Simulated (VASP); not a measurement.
# MgB2 (P6/mmm) in VASP: a series of runs

MgB2 is run at these levels: PBEsol; tasks: relaxation of cell and atoms, single point.

Program: VASP 6.6.1. These are calculated values, not measurements. Logs are shortened: lines on timing, memory, paths and dates and some standing lists are left out, and cuts for length are marked.

### Step 1. The cell of the first run

Symmetry: P6/mmm, No. 191, hexagonal system. Conventional cell: a = 3.085 Å, b = 3.085 Å, c = 3.523 Å, α = 90.00°, β = 90.00°, γ = 120.00°. Within 3.3 Å of Mg (site symmetry 6/mmm) lie 12 B at 2.51 Å and 6 Mg at 3.08 to 3.09 Å. Within 2.4 Å of B (site symmetry -6m2) lie 3 B at 1.78 Å.

### Step 2. Relaxation of cell and atoms, PBEsol

INCAR reads:

```
SYSTEM = MgB2
PREC = Accurate
ENCUT = 600
EDIFF = 1E-6
ISMEAR = 0
SIGMA = 0.1
LREAL = .False.
LASPH = .True.
NELM = 60
ALGO = Normal
ISIF = 3
LWAVE = .False.
LCHARG = .False.
GGA = PS
IBRION = 2
NSW = 100
EDIFFG = -0.005
```

KPOINTS reads:

```
Automatic mesh
0
Gamma
  15 15 12
  0 0 0
```

POSCAR reads:

```
MgB2
1.0
    3.0850000000      0.0000000000      0.0000000000
   -1.5425000000      2.6716883707      0.0000000000
    0.0000000000      0.0000000000      3.5230000000
Mg B
1 2
Direct
    0.0000000000      0.0000000000      0.0000000000
    0.3333333333      0.6666666667      0.5000000000
    0.6666666667      0.3333333333      0.5000000000
```

Potentials or basis: VASP PAW PBE potentials, release 64 (Mg, B).

Command:

```
$ cat potpaw_PBE.64/Mg/POTCAR potpaw_PBE.64/B/POTCAR > POTCAR
$ mpirun -np 1 vasp_std > vasp.out
```

OUTCAR:

```text
SYSTEM = MgB2
   PREC = Accurate
   ENCUT = 600
   EDIFF = 1E-6
   ISMEAR = 0
   LREAL = .False.
   LASPH = .True.
   NELM = 60
   ISIF = 3
   GGA = PS
   IBRION = 2
   NSW = 100
   EDIFFG = -0.005

 ion  position               nearest neighbor table
   1  0.000  0.000  0.000-   2 2.51   3 2.51   2 2.51   3 2.51   3 2.51   3 2.51   2 2.51   2 2.51
                             3 2.51   3 2.51   2 2.51   2 2.51
   2  0.333  0.667  0.500-   3 1.78   3 1.78   3 1.78   1 2.51   1 2.51   1 2.51   1 2.51   1 2.51
                             1 2.51
   3  0.667  0.333  0.500-   2 1.78   2 1.78   2 1.78   1 2.51   1 2.51   1 2.51   1 2.51   1 2.51
                             1 2.51

  LATTYP: Found a hexagonal cell.
 ALAT       =     3.0850000000
 C/A-ratio  =     1.1419773096

  Lattice vectors:

 A1 = (   3.0850000000,   0.0000000000,   0.0000000000)
 A2 = (  -1.5425000000,   2.6716883707,   0.0000000000)
 A3 = (   0.0000000000,   0.0000000000,   3.5230000000)

Analysis of symmetry for initial positions (statically):
=====================================================================
 Subroutine PRICEL returns:
 Original cell was already a primitive cell.

 Routine SETGRP: Setting up the symmetry group for a
 hexagonal supercell.

 Subroutine GETGRP returns: Found 24 space group operations
 (whereof 24 operations were pure point group operations)
 out of a pool of 24 trial point group operations.

The static configuration has the point symmetry D_6h.

Analysis of symmetry for dynamics (positions and initial velocities):
=====================================================================
 Subroutine PRICEL returns:
 Original cell was already a primitive cell.

 Routine SETGRP: Setting up the symmetry group for a
 hexagonal supercell.

 Subroutine GETGRP returns: Found 24 space group operations
 (whereof 24 operations were pure point group operations)
 out of a pool of 24 trial point group operations.

The dynamic configuration has the point symmetry D_6h.

 Subroutine INISYM returns: Found 24 space group operations
 (whereof 24 operations are pure point group operations),
 and found     1 'primitive' translations

----------------------------------------------------------------------------------------

                                     Primitive cell

  volume of cell :      29.0371

  direct lattice vectors                    reciprocal lattice vectors
     3.085000000  0.000000000  0.000000000     0.324149109  0.187147575  0.000000000
    -1.542500000  2.671688371  0.000000000     0.000000000  0.374295150  0.000000000
[... 101 lines left out ...]
   EFERMI =   0.00;   METHOD = LEGACY
   ISMEAR =     0;   SIGMA  =   0.10  broadening in eV -4-tet -1-fermi 0-gaus
   EFERMI_NEDOS =   21; number of points for ismear=-14 and -15
   IALGO  =     38    algorithm
   IMIX   =      4    mixing-type and parameters
     AMIX     =   0.40;   BMIX     =  1.00
     AMIX_MAG =   1.60;   BMIX_MAG =  1.00
  volume/ion in A,a.u.               =       9.68        65.32
  Fermi-wavevector in a.u.,A,eV,Ry     =   1.065255  2.013040 15.439462  1.134768
  Thomas-Fermi vector in A             =   2.200801
   LORBIT       =      0    0 simple, 1 ext, 2 COOP (PROOUT), +10 PAW based schemes
   GGA     = PS    functional components
   LHFCALC =     F    Hartree Fock is set to
   AEXX    =    0.0000 exact exchange contribution
   IVDW    =     0    specifies the selected vdW correction
   LEPSILON=     F    determine dielectric tensor
   LRPA    =     F    only Hartree local field effects (RPA)
 conjugate gradient relaxation of ions
 non-spin polarized calculation
 Gauss-broadening in eV      SIGMA  =   0.10
  energy-cutoff  :      600.00
  volume of cell :       29.04
 maximum number of plane-waves:       986
 NGX is ok and might be reduce to    28
   NGX = 13   NGY = 13   NGZ = 15

--------------------------------------- Ionic step        1  -------------------------------------------

 number of electron       8.0000000 magnetization

 Free energy of the ion-electron system (eV)
  ---------------------------------------------------
  ext. energy  EPLUGINS =         0.00000000
  ---------------------------------------------------
  free energy    TOTEN  =       -16.22078910 eV

  energy without entropy =      -16.21641897  energy(sigma->0) =      -16.21860404

------------------------ aborting loop because EDIFF is reached ----------------------------------------

  FORCE on cell =-STRESS in cart. coord.  units (eV):
  Direction    XX          YY          ZZ          XY          YZ          ZX
  --------------------------------------------------------------------------------------
  -------------------------------------------------------------------------------------
  Total       -0.6716957     -0.6716957     -0.3907529     -0.0000000      0.0000000     -0.0000000
  in kB      -37.0620603    -37.0620603    -21.5605165     -0.0000000      0.0000000     -0.0000000
  external PRESSURE =     -31.8948790 kB  Pullay stress =       0.0000000 kB
[... 172 lines left out ...]
--------------------------------------- Ionic step        6  -------------------------------------------

 number of electron       8.0000000 magnetization

 Free energy of the ion-electron system (eV)
  ---------------------------------------------------
  ext. energy  EPLUGINS =         0.00000000
  ---------------------------------------------------
  free energy    TOTEN  =       -16.22693345 eV

  energy without entropy =      -16.22278371  energy(sigma->0) =      -16.22485858

 E-fermi :   5.3384     XC(G=0): -11.0729

 val. band max:        5.3371218480   @ k =   0.0667   0.0000   0.0000
 cond. band min:       5.3473691800   @ k =   0.1333  -0.0000   0.3333
 fundamental gap:      0.0102473320
 Fermi energy:         5.3384157020

 k-point     1 :       0.0000    0.0000    0.0000
  band No.  band energies     occupation
      1      -7.1794      2.00000
      2       2.3550      2.00000
      3       5.7430      0.00000
      4       5.7430      0.00000
      5       6.9999      0.00000
      6      11.7256      0.00000
      7      11.7256      0.00000
      8      13.7035      0.00000
[... 243 lines left out ...]
 k-point    24 :       0.4000    0.2000    0.0000
  band No.  band energies     occupation
      1      -2.7572      2.00000
      2      -2.1141      2.00000
      3       0.8807      2.00000
      4       6.1325      0.00000
      5       8.1096      0.00000
      6      11.0357      0.00000
      7      11.3150      0.00000
      8      13.5919      0.00000

 [... further k-points ...]
[... 5 lines left out ...]
  --------------------------------------------------------------------------------------
  -------------------------------------------------------------------------------------
  Total       -0.0136143     -0.0136143     -0.0053955      0.0000000      0.0000000     -0.0000000
  in kB       -0.7666197     -0.7666197     -0.3038212      0.0000000      0.0000000     -0.0000000
  external PRESSURE =      -0.6123535 kB  Pullay stress =       0.0000000 kB
[... 18 lines left out ...]
  FREE ENERGIE OF THE ION-ELECTRON SYSTEM (eV)
  ---------------------------------------------------
  free  energy   TOTEN  =       -16.2269334498 eV

  energy  without entropy=      -16.2227837115  energy(sigma->0) =      -16.22485858

 reached required accuracy - stopping structural energy minimisation
```

OSZICAR:

```text
N       E                     dE             d eps       ncg     rms          rms(c)
DAV:   1     0.724160844042E+01    0.72416E+01   -0.42380E+03  3160   0.943E+02
DAV:   2    -0.174791541052E+02   -0.24721E+02   -0.23445E+02  4392   0.117E+02
DAV:   3    -0.178039816439E+02   -0.32483E+00   -0.32355E+00  3880   0.163E+01
[... 34 lines left out ...]
       N       E                     dE             d eps       ncg     rms          rms(c)
DAV:   1    -0.162269442323E+02   -0.18371E-04   -0.41585E-04  4272   0.158E-01    0.127E-02
DAV:   2    -0.162269346483E+02    0.95840E-05   -0.22241E-05  4112   0.297E-02    0.448E-03
DAV:   3    -0.162269334582E+02    0.11901E-05   -0.50912E-06  3704   0.127E-02    0.852E-04
DAV:   4    -0.162269334498E+02    0.83215E-08   -0.14159E-07  1696   0.305E-03
   6 F= -.16226933E+02 E0= -.16224859E+02  d E =-.515067E-04
```

Wall time 54 s (1 thread of Intel Xeon 6975P-C (Granite Rapids), shared host); peak memory 0.21 GiB.

Results:

```yaml
Free_energy: -16.2269 eV
Relaxed_volume: 9.48 Å³/atom
Relaxed_cell: a = 3.063 Å, b = 3.063 Å, c = 3.502 Å, α = 90.00°, β = 90.00°, γ = 120.00°
Space_group_after_relaxing_to_0.05_Å: P6/mmm (No. 191)
Energy_gained_by_relaxing: 2.0 meV/atom
Ionic_steps: 6
Pressure_after_relaxing: -0.1 GPa
Band_gap_on_the_k_mesh: zero (band 4 reaches 7.16 eV, above the bottom of band 5 at 3.29 eV)
```

The path:
| step | energy change (eV) | largest force (eV/Å) | pressure (GPa) | volume (Å³) |
| --- | --- | --- | --- | --- |
| 1 | 0.0000 | 0.0000 | -3.19 | 29.04 |
| 2 | -0.0051 | 0.0000 | 1.30 | 28.23 |
| 3 | -0.0061 | 0.0000 | -0.04 | 28.46 |
| 4 | -0.0061 | 0.0000 | -0.11 | 28.48 |
| 5 | -0.0061 | 0.0000 | -0.08 | 28.46 |
| 6 | -0.0061 | 0.0000 | -0.06 | 28.45 |

Final structure:
```yaml
crystal:
  lattice:
    - [3.06286, 0.00000, 0.00000]
    - [-1.53143, 2.65252, 0.00000]
    - [0.00000, 0.00000, 3.50220]
  atoms:
    - { symbol: Mg, position: [0.00000, 0.00000, 0.00000] }
    - { symbol: B, position: [0.33333, 0.66667, 0.50000] }
    - { symbol: B, position: [0.66667, 0.33333, 0.50000] }
```

Levels at points of the mesh, in eV from the Fermi level:
```tsv
k point	band 1	band 2	band 3	band 4	band 5	band 6	band 7	band 8
(0.00, 0.00, 0.00)	-12.52	-2.98	0.40	0.40	1.66	6.39	6.39	8.37
(0.00, 0.00, 0.50)	-11.21	-7.53	0.79	0.79	6.71	6.71	8.09	10.09
```

Caveat: the PAW data sets were made with another functional, which shifts forces and pressure a little.

### Step 3. Single point, PBEsol

INCAR reads:

```
SYSTEM = MgB2
ALGO = Normal
EDIFF = 1E-6
ENCUT = 600
GGA = PS
GGA_COMPAT = .False.
ISIF = 2
ISMEAR = 0
LASPH = .True.
LCHARG = .False.
LREAL = .False.
LWAVE = .False.
NBANDS = 15
NELM = 120
PREC = Accurate
SIGMA = 0.1
```

KPOINTS reads:

```
k-points
0
Gamma
  6 6 6
  0 0 0
```

POSCAR is that of step 2.

Potentials or basis: VASP PAW PBE potentials, release 64 (Mg_sv, B).

Command:

```
$ cat potpaw_PBE.64/Mg_sv/POTCAR potpaw_PBE.64/B/POTCAR > POTCAR
$ mpirun -np 1 vasp_std > vasp.out
```

Run time: 20 s. Hardware: 1 thread of AMD EPYC 7R43 (Zen 3), shared host; peak memory 0.11 GiB.

It converged, with:

| Property | Result |
| --- | --- |
| Free energy | -16.2312 eV |
| Pressure | -3.0 GPa |
| Band gap on the k mesh | zero (band 8 reaches 6.84 eV, above the bottom of band 9 at 3.01 eV) |

Stress tensor (GPa, compression positive):
```
-2.57  0.00  0.00
 0.00 -2.57  0.00
 0.00  0.00 -3.92
```

Levels at points of the mesh, in eV from the Fermi level:
| k point | band 5 | band 6 | band 7 | band 8 | band 9 | band 10 | band 11 | band 12 |
| --- | --- | --- | --- | --- | --- | --- | --- | --- |
| (0.00, 0.00, 0.00) | -12.46 | -3.01 | 0.33 | 0.33 | 1.53 | 6.22 | 6.22 | 8.03 |
| (0.50, 0.00, 0.00) | -8.56 | -7.89 | -2.22 | 0.14 | 2.99 | 3.75 | 5.20 | 7.01 |
| (0.00, 0.00, 0.50) | -11.16 | -7.53 | 0.71 | 0.71 | 6.55 | 6.55 | 7.86 | 9.83 |
| (0.50, 0.00, 0.50) | -7.58 | -6.96 | -3.66 | -1.92 | -1.41 | 5.62 | 8.66 | 8.75 |

Caveat: the k points lie up to 0.39 Å⁻¹ apart; the cutoff is under 1.25 times the usual one of these potentials, so pressure, stress and relaxed cells hold a basis-set (Pulay) error; the PAW data sets were made with another functional, which shifts forces and pressure a little.

The «fundamental gap» in VASP's log is the distance between the sampled levels on either side of the Fermi energy, which even a metal has on a finite mesh.

Follow-up:

A setting needs another look in one of the VASP runs behind these results (MgB2, PBEsol, 6×6×6 mesh, Mg_sv). ENCUT = 600 eV leaves little margin over the default cutoff (ENMAX) of the Mg_sv potential. An incomplete basis shows most in the stress, where it acts as a false pressure (Pulay stress), and so also in a relaxed cell. The usual choice for stresses is about 1.3 times the largest ENMAX.

The run was repeated with this line in the INCAR, all else as before:

```
ENCUT = 650
```

|  | first run | second run |
| --- | --- | --- |
| pressure (GPa) | -3.02 | -3.20 |

Here the changes are small in absolute terms, which could only be known by checking.

Both runs used VASP 6.6.1, the later one in a build with local bug fixes that don't change this comparison. The second took 5.8 s on one core of an Intel Xeon 6975P-C, on a shared host.
